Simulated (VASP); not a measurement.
# YN (Fm-3m) in VASP: settings compared, part 2 of 2

VASP 6.6.1. The steps go on from the part before.

### Step 4. G0W0 quasiparticle levels, r2SCAN

POSCAR

```
YN
1.0
    0.0000000000      2.4385000000      2.4385000000
    2.4385000000      0.0000000000      2.4385000000
    2.4385000000      2.4385000000      0.0000000000
Y N
1 1
Direct
    0.0000000000      0.0000000000      0.0000000000
    0.5000000000      0.5000000000      0.5000000000
```

INCAR.step1

```
SYSTEM = YN
PREC = Accurate
ENCUT = 500
EDIFF = 1E-8
ISMEAR = 0
SIGMA = 0.01
LREAL = .False.
LASPH = .True.
NELM = 60
ALGO = Normal
LWAVE = .True.
LCHARG = .False.
METAGGA = R2SCAN
LMIXTAU = .True.
```

INCAR.step2

```
SYSTEM = YN
PREC = Accurate
ENCUT = 500
EDIFF = 1E-8
ISMEAR = 0
SIGMA = 0.01
LREAL = .False.
LASPH = .True.
NELM = 1
ALGO = Exact
LWAVE = .True.
LCHARG = .False.
METAGGA = R2SCAN
LMIXTAU = .True.
NBANDS = 187
LOPTICS = .True.
ISTART = 1
```

INCAR.step3

```
SYSTEM = YN
PREC = Accurate
ENCUT = 500
EDIFF = 1E-8
ISMEAR = 0
SIGMA = 0.01
LREAL = .False.
LASPH = .True.
ALGO = EVGW0
LWAVE = .False.
LCHARG = .False.
METAGGA = R2SCAN
LMIXTAU = .True.
NELMGW = 1
NBANDS = 187
ENCUTGW = 150
NOMEGA = 48
PRECFOCK = Fast
ISTART = 1
NBANDSGW = 16
```

KPOINTS

```
regular mesh
0
Gamma
  5 5 5
  0 0 0
```

Potentials or basis: VASP PAW PBE potentials, release 64 (Y_sv_GW, N_GW).

Run with:

```console
> cat potpaw_PBE.64/Y_sv_GW/POTCAR potpaw_PBE.64/N_GW/POTCAR > POTCAR
> cp INCAR.step1 INCAR
> mpirun -np 1 vasp_std > vasp.out
> cp INCAR.step2 INCAR
> mpirun -np 1 vasp_std > vasp.out
> cp INCAR.step3 INCAR
> mpirun -np 1 vasp_std > vasp.out
```

OUTCAR:

```text
SYSTEM = YN
   PREC = Accurate
   ENCUT = 500
   EDIFF = 1E-8
   ISMEAR = 0
   LREAL = .False.
   LASPH = .True.
   METAGGA = R2SCAN
   NELMGW = 1
   ENCUTGW = 150
   PRECFOCK = Fast
   ISTART = 1

 ion  position               nearest neighbor table
   1  0.000  0.000  0.000-
   2  0.500  0.500  0.500-

  LATTYP: Found a face centered cubic cell.
 ALAT       =     4.8770000000

  Lattice vectors:

 A1 = (   0.0000000000,   2.4385000000,   2.4385000000)
 A2 = (   2.4385000000,   0.0000000000,   2.4385000000)
 A3 = (   2.4385000000,   2.4385000000,   0.0000000000)

Analysis of symmetry for initial positions (statically):
=====================================================================
 Subroutine PRICEL returns:
 Original cell was already a primitive cell.

 Routine SETGRP: Setting up the symmetry group for a
 face centered cubic supercell.

 Subroutine GETGRP returns: Found 48 space group operations
 (whereof 48 operations were pure point group operations)
 out of a pool of 48 trial point group operations.

The static configuration has the point symmetry O_h .

Analysis of symmetry for dynamics (positions and initial velocities):
=====================================================================
 Subroutine PRICEL returns:
 Original cell was already a primitive cell.

 Routine SETGRP: Setting up the symmetry group for a
 face centered cubic supercell.

 Subroutine GETGRP returns: Found 48 space group operations
 (whereof 48 operations were pure point group operations)
 out of a pool of 48 trial point group operations.

The dynamic configuration has the point symmetry O_h .

 Subroutine INISYM returns: Found 48 space group operations
 (whereof 48 operations are pure point group operations),
 and found     1 'primitive' translations

----------------------------------------------------------------------------------------

                                     Primitive cell

  volume of cell :      29.0000

  direct lattice vectors                    reciprocal lattice vectors
     0.000000000  2.438500000  2.438500000    -0.205044084  0.205044084  0.205044084
     2.438500000  0.000000000  2.438500000     0.205044084 -0.205044084  0.205044084
     2.438500000  2.438500000  0.000000000     0.205044084  0.205044084 -0.205044084

  length of vectors
     3.448559772  3.448559772  3.448559772     0.355146772  0.355146772  0.355146772

  position of ions in fractional coordinates (direct lattice)
     0.000000000  0.000000000  0.000000000
     0.500000000  0.500000000  0.500000000

  ion indices of the primitive-cell ions
   primitive index   ion index
                 1           1
                 2           2

----------------------------------------------------------------------------------------

 KPOINTS: regular mesh

Automatic generation of k-mesh.
 Grid dimensions read from file:
 generate k-points for:    5    5    5

 Generating k-lattice:

  Cartesian coordinates                     Fractional coordinates (reciprocal lattice)
    -0.041008817  0.041008817  0.041008817     0.200000000  0.000000000  0.000000000
     0.041008817 -0.041008817  0.041008817     0.000000000  0.200000000  0.000000000
     0.041008817  0.041008817 -0.041008817     0.000000000  0.000000000  0.200000000

  Length of vectors
     0.071029354  0.071029354  0.071029354

  Shift w.r.t. Gamma in fractional coordinates (k-lattice)
     0.000000000  0.000000000  0.000000000

 Subroutine IBZKPT returns following result:
 ===========================================

 Found     10 irreducible k-points:

 Following reciprocal coordinates:
            Coordinates               Weight
  0.000000  0.000000  0.000000      1.000000
  0.200000  0.000000  0.000000      8.000000
  0.400000  0.000000  0.000000      8.000000
  0.200000  0.200000  0.000000      6.000000
  0.400000  0.200000  0.000000     24.000000
 -0.400000  0.200000  0.000000     24.000000
 -0.200000  0.200000  0.000000     12.000000
  0.400000  0.400000  0.000000      6.000000
 -0.400000  0.400000  0.000000     12.000000
 -0.400000  0.400000  0.200000     24.000000
   k-points           NKPTS =     10   k-points in BZ     NKDIM =    125   number of bands    NBANDS=    187
   number of dos      NEDOS =    301   number of ions     NIONS =      2
   total plane-waves  NPLWV =  21952
   dimension x,y,z NGX =    28 NGY =   28 NGZ =   28
   dimension x,y,z NGXF=    56 NGYF=   56 NGZF=   56
   ions per type =               1   1
   NGX,Y,Z   is equivalent  to a cutoff of  13.50, 13.50, 13.50 a.u.
   NGXF,Y,Z  is equivalent  to a cutoff of  27.00, 27.00, 27.00 a.u.
 SYSTEM =  YN
   PREC   = accura    normal or accurate (medium, high low for compatibility)
   ISTART =      1    job   : 0-new  1-cont  2-samecut
   ICHARG =      0    charge: 1-file 2-atom 10-const
   ISPIN  =      1    spin polarized calculation?
   LNONCOLLINEAR =      F non collinear calculations
   LSORBIT =      F    spin-orbit coupling
   LASPH  =      T    aspherical Exc in radial PAW
   ENCUT  =  500.0 eV  36.75 Ry    6.06 a.u.   6.29  6.29  6.29*2*pi/ulx,y,z
   NELM   =     60;   NELMIN=  2; NELMDL=  0     # of ELM steps
   EDIFF  = 0.1E-07   stopping-criterion for ELM
   LREAL  =      F    real-space projection
   EDIFFG = 0.1E-06   stopping-criterion for IOM
   NSW    =      0    number of steps for IOM
   IBRION =     -1    ionic relax: 0-MD 1-quasi-New 2-CG
   NFREE  =      0    steps in history (QN), initial steepest desc. (CG)
   ISIF   =      0    stress and relaxation
   ISYM   =      3    0-nonsym 1-usesym 2-fastsym
   POTIM  = 0.5000    time-step for ionic-motion
   TEBEG  =    0.0;   TEEND  =   0.0 temperature during run
   PSTRESS=    0.0 pullay stress
   NELECT =      16.0000    total number of electrons
   NUPDOWN=      -1.0000    fix difference up-down
   EMIN   =  10.00;   EMAX   =-10.00  energy-range for DOS
   EFERMI =   0.00;   METHOD = LEGACY
   ISMEAR =     0;   SIGMA  =   0.01  broadening in eV -4-tet -1-fermi 0-gaus
   EFERMI_NEDOS =   21; number of points for ismear=-14 and -15
   IALGO  =     38    algorithm
   IMIX   =      4    mixing-type and parameters
     AMIX     =   0.40;   BMIX     =  1.00
     AMIX_MAG =   1.60;   BMIX_MAG =  1.00
  volume/ion in A,a.u.               =      14.50        97.85
  Fermi-wavevector in a.u.,A,eV,Ry     =   1.342710  2.537353 24.529520  1.802869
  Thomas-Fermi vector in A             =   2.470842
   LORBIT       =      0    0 simple, 1 ext, 2 COOP (PROOUT), +10 PAW based schemes
   METAGGA = R2SCAN    functional components
   LHFCALC =     T    Hartree Fock is set to
   PRECFOCK=fast      Normal, Fast or Accurate (Low or Medium for compatibility)
   ENCUT4O =  -1.0   cutoff for four orbital integrals eV
   NKREDX  =     1    reduce k-point grid by
   NKREDY  =     1    reduce k-point grid by
   NKREDZ  =     1    reduce k-point grid by
   AEXX    =    1.0000 exact exchange contribution
   HFSCREEN=    0.0000 screening length (either q_TF or 0.3 A-1)
   HFSCREENC=   0.0000 screening length for correlation (either q_TF or 0.3 A-1)
   ENCUTFOCK=  -1.0 apply spherical cutoff to Coloumb kernel
   IVDW    =     0    specifies the selected vdW correction
   LEPSILON=     F    determine dielectric tensor
   LRPA    =     F    only Hartree local field effects (RPA)
   LRPAFORCE           =     F    calculate RPA forces
   ENCUTGW             = 150.0    cutoff for response function in eV
   ENCUTGWSOFT         = 120.0    soft cutoff for Coulomb kernel in GW response function in eV
   ENCUTLF             =  -1.0    cutoff for local field effects
   NELMGW              =     1    number of iterations in solving QP/BSE equation
   NELMHF              =     1    number of iterations in the inner HF iteration
   NKREDLFX            =     1    NKREDLFY  =   1   NKREDLFZ  =   1
 non-spin polarized calculation
 Gauss-broadening in eV      SIGMA  =   0.01
  energy-cutoff  :      500.00
  volume of cell :       29.00
 maximum number of plane-waves:       750
 NGX is ok and might be reduce to    28
  NGX = 16; NGY = 16; NGZ = 16
   NGX = 13   NGY = 13   NGZ = 13
 maximum number of plane-waves:       129

 QP shifts <psi_nk| G(iteration)W_0 |psi_nk>: iteration 1
 for sc-GW calculations column KS-energies equals QP-energies in previous step
 and V_xc(KS)=  KS-energies - (<T + V_ion + V_H > + <T+V_H+V_ion>^1  + <V_x>^1)

 k-point   1 :       0.0000    0.0000    0.0000
  band No.  KS-energies  QP-energies   sigma(KS)   V_xc(KS)     V^pw_x(r,r')   Z            occupation Imag(sigma)

      1     -34.6392     -34.7099     -21.0002     -20.8872     -31.9043       0.6262       2.0000       1.3658
      2     -13.6118     -14.6442     -20.3595     -18.9557     -25.4895       0.7355       2.0000       0.5470
      3     -13.6118     -14.6442     -20.3595     -18.9557     -25.4895       0.7355       2.0000       0.5470
      4     -13.6118     -14.6442     -20.3595     -18.9557     -25.4895       0.7355       2.0000       0.5470
      5      -6.1217      -6.4145     -17.5684     -17.1245     -25.2842       0.6597       2.0000       1.2164
      6       7.5548       7.3555     -17.0612     -16.7937     -19.7238       0.7448       2.0000       0.2563
[... 8 lines left out ...]
     15      19.1955      18.7296      -8.0299      -7.4632      -2.3429       0.8221       0.0000      -0.6494
     16      31.8031      32.8523     -12.1006     -13.3833      -5.5394       0.8179       0.0000      -1.2841
[... 164 lines left out ...]
      1     -34.4844     -34.5515     -21.1214     -21.0160     -31.9695       0.6366       2.0000       1.3694
      2     -14.3967     -15.3768     -19.6670     -18.3141     -25.2477       0.7245       2.0000       0.7207
      3     -14.0962     -15.1239     -19.9642     -18.5460     -25.2817       0.7246       2.0000       0.6246
      4     -13.9043     -14.9216     -20.1047     -18.7095     -25.3762       0.7291       2.0000       0.5930
      5      -5.1417      -5.4295     -18.4609     -18.0438     -25.7175       0.6899       2.0000       1.1297
      6       5.0784       4.6473     -15.3264     -14.7394     -18.5044       0.7343       2.0000       0.3514
[... 8 lines left out ...]
     15      21.3546      21.4051     -11.7568     -11.8207      -5.6756       0.7922       0.0000      -0.6233
     16      22.6884      22.8754     -11.5657     -11.8004      -5.1857       0.7972       0.0000      -0.8735
```

Wall time 13 min (1 thread of Intel Xeon Platinum 8375C at 2.90GHz (Ice Lake), shared host); peak memory 0.54 GiB.

What came out:

| Property | Result |
| --- | --- |
| Band gap on the k mesh, mean-field level | 0.73 eV, indirect (least direct gap 1.18 eV) |
| Quasiparticle gap | 1.04 eV |
| Least direct quasiparticle gap | 1.55 eV |

Caveat: the k mesh is coarse (spacing up to 0.45 Å⁻¹), so the values aren't converged; the cutoff is under 1.25 times the usual one of these potentials, so pressure, stress and relaxed cells hold a basis-set (Pulay) error; screening cutoff and mesh are small and nothing is extrapolated, so the quasiparticle values aren't converged; the PAW data sets were made with another functional, which shifts forces and pressure a little; an odd mesh through Γ misses points on the zone boundary, where band edges often lie.

### Step 5. For comparison

An earlier run on the cell as given: functional PBE; potentials or basis VASP PAW PBE potentials, release 64 (Y_sv, N); cutoff 520 eV; k mesh 9 × 9 × 9; occupations fermi-dirac, width 0.05 eV; no spin polarisation.

* Pressure: 2.8 GPa
* Band gap on the k mesh: 0.24 eV, indirect (least direct gap 0.64 eV)

Checking the settings:

The output of one of the VASP runs behind these results (YN, GW on r2SCAN, 5×5×5 mesh) holds a warning:

```
Automatic setting of frequency mesh for GW failed. Frequency mesh
properly not suitable for determining QP energies. Consider
increasing number of kpoints.
```

The frequency grid, with NOMEGA = 48 and OMEGAMAX left to VASP, is too coarse for a Kohn–Sham gap of 0.73 eV. The warning speaks of k-points, but it appears when OMEGAMAX/NOMEGA is more than about half the Kohn–Sham gap, and a denser frequency grid ends it on the same k mesh.

The run was repeated with these lines in the INCAR, all else as before:

```
NOMEGA = 96
OMEGAMAX = 30
```

The warning no longer appears. A third run, with NOMEGA = 192, tests whether that is enough.

|  | first run | second run | third run |
| --- | --- | --- | --- |
| quasiparticle gap (eV) | 1.04 | 0.92 | 0.89 |
| least direct quasiparticle gap (eV) | 1.55 | 1.44 | 1.40 |

The coarse grid made the gap 0.12 eV wider than the second run's. Refining further moves it by only 0.03 eV, so about 0.89 eV is the value to keep from these settings. The k mesh, the bands and the response cutoff are unchanged, so this says nothing about their convergence.

All runs used VASP 6.6.1, the later ones in a build with local bug fixes that don't change this comparison. The second took 5.0 min on one core of an Intel Xeon 6975P-C, on a shared host.
